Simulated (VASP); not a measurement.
A run of VASP 6.6.1 is set up as follows.

Contents of INCAR:

```
SYSTEM = MgO
  ALGO = Normal
  EDIFF = 1E-6
  ENCUT = 600
  GGA_COMPAT = .FALSE.
  ISIF = 2
  ISMEAR = 0
  LASPH = .TRUE.
  LCHARG = .FALSE.
  LREAL = .FALSE.
  LWAVE = .FALSE.
  NBANDS = 15
  NELM = 120
  PREC = Accurate
  SIGMA = 0.05
```

File KPOINTS:

```
k-points
0
G
  9 9 8
  0 0 0
```

File POSCAR:

```
MgO
1.0
    2.8498802763      0.0000000000      0.0000000000
   -1.4249401382      2.4680687170      0.0000000000
    0.0000000000      0.0000000000      2.7198752000
Mg O
1 1
Direct
    0.0000000000      0.0000000000      0.0000000000
    0.3333333333      0.6666666667      0.5000000000
```

Potentials or basis: VASP PAW LDA potentials, release 64 (Mg_sv, O).

Launch:

```sh
$ cat potpaw_LDA.64/Mg_sv/POTCAR potpaw_LDA.64/O/POTCAR > POTCAR
$ mpirun -np 1 vasp_std > vasp.out
```

Question: What does it give for the pressure?

Answer: -4.0 GPa.

Question: What does it give for the band gap on the k mesh?

Answer: 3.11 eV, indirect (least direct gap 3.55 eV).

Stress tensor (GPa, compression positive):
```
  4.23   0.00   0.00
  0.00   4.23   0.00
  0.00   0.00 -20.53
```

Caveat: the cell differs from its parent crystal (strain -0.030 along x and y, +0.015 along z); the cutoff is under 1.25 times the usual one of these potentials, so pressure, stress and relaxed cells hold a basis-set (Pulay) error. A k mesh can miss the band edges.

A second look at the settings:

There is a fault in the input of the VASP run above. ENCUT = 600 eV leaves little margin over the default cutoff (ENMAX) of the Mg_sv potential. An incomplete basis shows most in the stress, where it acts as a false pressure (Pulay stress), and so also in a relaxed cell. The usual choice for stresses is about 1.3 times the largest ENMAX.

So the calculation was run again with this line in the INCAR, all else as before:

```
ENCUT = 650
```

|  | first run | second run |
| --- | --- | --- |
| pressure (GPa) | -4.02 | -4.37 |
| gap on the k mesh (eV) | 3.11 | 3.11 |

With the change the pressure falls by 0.35 GPa. As far as this setting goes, the second run's values are the better ones. The other settings and the input cell are as before, and weren't tested.

Both runs used VASP 6.6.1, the later one in a build with local bug fixes that don't change this comparison. The second took 16 s on one core of an Intel Xeon Platinum 8375C, on a shared host.
